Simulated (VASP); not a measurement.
Runs of VASP 6.6.1 on Al5As. The structure is that of space group Cmmm (No. 65), or close to it. The cells are those of the table. 

```tsv
task	cell	k mesh	cutoff (eV)	gap on the mesh (eV)	pressure (GPa)	relaxed volume (Å³/atom)	largest force (eV/Å)
relaxation of cell and atoms	relaxed from a = 4.776, b = 4.776, c = 5.376 Å, angles 90.0, 90.0, 117.4°, 6 atoms	10 × 10 × 8	600	-	0.0	17.92	0.01
relaxation of cell and atoms	relaxed from a = 4.742, b = 4.742, c = 5.277 Å, angles 90.0, 90.0, 90.7°, 6 atoms	4 × 4 × 4	600	-	0.0	18.16	0.03
single point	a = 4.776, b = 4.776, c = 5.376 Å, angles 90.0, 90.0, 117.4°, 6 atoms	4 × 4 × 4	520	none	0.0	-	0.01
single point	a = 4.575, b = 4.575, c = 5.729 Å, angles 90.0, 90.0, 116.3°, 6 atoms	10 × 10 × 8	520	none	0.0	-	-
single point	a = 4.742, b = 4.742, c = 5.277 Å, angles 90.0, 90.0, 90.7°, 6 atoms	4 × 4 × 4	520	none	8.0	-	(a)
```

Alike in all rows: level PBE; potentials or basis VASP PAW PBE potentials, release 64 (Al, As); no spin polarisation; smearing gaussian 0.1 eV.

Problem. Estimate the missing entries.

Solution. (a) 0.73.

Caveats: some runs use coarse meshes; the bands computed are all filled at some k points, so no gap is given (some runs).

A k mesh can miss the band edges, and the runs leave out spin-orbit coupling on As.

A gap of «none» marks levels without a gap at the run's occupations.

Wall time of the runs with 6 atoms in the input: PBE single point (3 runs), 14 to 93 s each; PBE cell relaxation (2 runs), 3.2 to 14 min each. They ran on one MPI rank of Intel Xeon 6975P-C (Granite Rapids). Launch command: `mpirun -np 1 vasp_std > vasp.out`. This isn't a like-for-like benchmark. The hosts were shared with other jobs.

Checking the settings:

There is a warning in the output of one of the VASP runs behind these results (Al5As, PBE, 4×4×4 mesh):

```
Your highest band is occupied at some k-points! Unless you are
performing a calculation for an insulator or semiconductor, without
unoccupied bands, you have included TOO FEW BANDS!! Please increase
the parameter NBANDS in file INCAR to ensure that the highest band
is unoccupied at all k-points. It is always recommended to include
a few unoccupied bands to accelerate the convergence of
molecular-dynamics runs (even for insulators or semiconductors),
since the presence of unoccupied bands improves wavefunction
prediction and helps to suppress 'band-crossings'.
```

With 14 bands the highest one wasn't always empty. A run without an empty band can't tell whether further states should be occupied, and if they should, its results are off.

The run was repeated with this line in the INCAR, and nothing else changed:

```
NBANDS = 20
```

The warning no longer appears.

|  | first run | second run |
| --- | --- | --- |
| relaxed volume per atom (Å³) | 18.16 | 18.16 |

Here the values hardly move, which could only be known by checking.

Both runs used VASP 6.6.1, the later one in a build with local bug fixes. The second took 291 s on one core of an Intel Xeon 6975P-C, on a shared host.
